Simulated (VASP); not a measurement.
Crystal: PrBOs4.

```
Pr B Os
1.0
     4.33431    0.00000    0.00000
     0.00000    4.33431    0.00000
     0.00000    0.00000    6.18528
Pr B Os
1 1 4
Direct
  0.50000 0.50000 0.50000
  0.00000 0.00000 0.00000
  0.50000 0.00000 0.76288
  0.00000 0.50000 0.23712
  0.50000 0.00000 0.23712
  0.00000 0.50000 0.76288
```

The cell was generated, and may not be a known phase.

* Program: VASP 6.6.1
* Task: relaxation of cell and atoms
* Functional: PBE
* Potentials or basis: VASP PAW PBE potentials, release 64 (Pr_3, B, Os), 4f in core
* Cutoff: 600 eV
* k mesh: 4 × 4 × 4
* Occupations: gaussian, width 0.1 eV
* Spin: no spin polarisation

At the start: pressure -16.5 GPa; volume 19.37 Å³/atom.

Problem. Where does the relaxation end?

Solution. Over 18 steps the energy falls by 1358.2 meV/atom and the volume is 17.89 Å³/atom (-7.6 %); space group P4/mmm (No. 123, to 0.1 Å) before and after.

The path:
| step | energy change (eV) | largest force (eV/Å) | pressure (GPa) | volume (Å³) |
| --- | --- | --- | --- | --- |
| 1 | 0.0000 | 3.6530 | -16.45 | 116.20 |
| 2 | -1.5591 | 2.1981 | 49.97 | 85.85 |
| 3 | -2.4694 | 4.1347 | 14.28 | 95.16 |
| 4 | -4.1494 | 1.4185 | 30.98 | 93.74 |
| 5 | -4.1714 | 0.5861 | 28.32 | 93.88 |
| 6 | -5.9163 | 1.5919 | 12.91 | 101.68 |
| 7 | -6.5249 | 3.1385 | 2.62 | 111.21 |
| 8 | -7.3428 | 0.0283 | -7.43 | 113.08 |
| 9 | -7.4301 | 0.5335 | -9.79 | 113.67 |
| 10 | -7.4635 | 1.1902 | -13.30 | 114.80 |
| 11 | -8.0637 | 0.7344 | -2.74 | 107.47 |
| 12 | -8.0869 | 0.6939 | 0.17 | 105.99 |
| 13 | -8.1153 | 0.4873 | 0.26 | 106.25 |
| 14 | -8.1419 | 0.0026 | 0.63 | 106.80 |
| 15 | -8.1478 | 0.0454 | -0.32 | 107.39 |
| 16 | -8.1481 | 0.0595 | -0.59 | 107.57 |
| 17 | -8.1489 | 0.0012 | 0.26 | 107.22 |
| 18 | -8.1491 | 0.0169 | 0.00 | 107.33 |

Final structure:
```xyz
6
Lattice="3.7127 0.0000 0.0000 0.0000 3.7127 0.0000 0.0000 0.0000 7.7862" Properties=species:S:1:pos:R:3 pbc="T T T"
Pr    1.8563    1.8563    3.8931
B     0.0000    0.0000    0.0000
Os    1.8563    0.0000    6.4951
Os    0.0000    1.8563    1.2911
Os    1.8563    0.0000    1.2911
Os    0.0000    1.8563    6.4951
```

Caveat: the k points lie up to 0.42 Å⁻¹ apart in the final cell; the highest band isn't always empty, so the run may have too few bands; a cell axis changed by over 15 % at a fixed basis, so the end point is rough.

The PBE cell relaxation behind this (6 atoms in its input) took 13 min on one MPI rank of Intel Xeon Platinum 8488C (Sapphire Rapids). Command: `mpirun -np 1 vasp_std > vasp.out`. The host was shared with other jobs.

Follow-up:

The output of the VASP run above holds a warning:

```
Your highest band is occupied at some k-points! Unless you are
performing a calculation for an insulator or semiconductor, without
unoccupied bands, you have included TOO FEW BANDS!! Please increase
the parameter NBANDS in file INCAR to ensure that the highest band
is unoccupied at all k-points. It is always recommended to include
a few unoccupied bands to accelerate the convergence of
molecular-dynamics runs (even for insulators or semiconductors),
since the presence of unoccupied bands improves wavefunction
prediction and helps to suppress 'band-crossings'.
```

With 27 bands the highest one wasn't always empty. A run without an empty band can't tell whether further states should be occupied, and if they should, its results are off.

So the calculation was run again with this line in the INCAR, and nothing else changed:

```
NBANDS = 38
```

The warning no longer appears.

|  | first run | second run |
| --- | --- | --- |
| relaxed volume per atom (Å³) | 17.89 | 17.87 |
| relaxed length of the first cell vector (Å) | 3.713 | 3.711 |
| relaxed length of the third cell vector (Å) | 7.786 | 7.789 |

Here the values hardly move, which could only be known by checking.

Both runs used VASP 6.6.1, the later one in a build with local bug fixes. The second took 13 min on one core of an Intel Xeon 6975P-C, on a shared host.
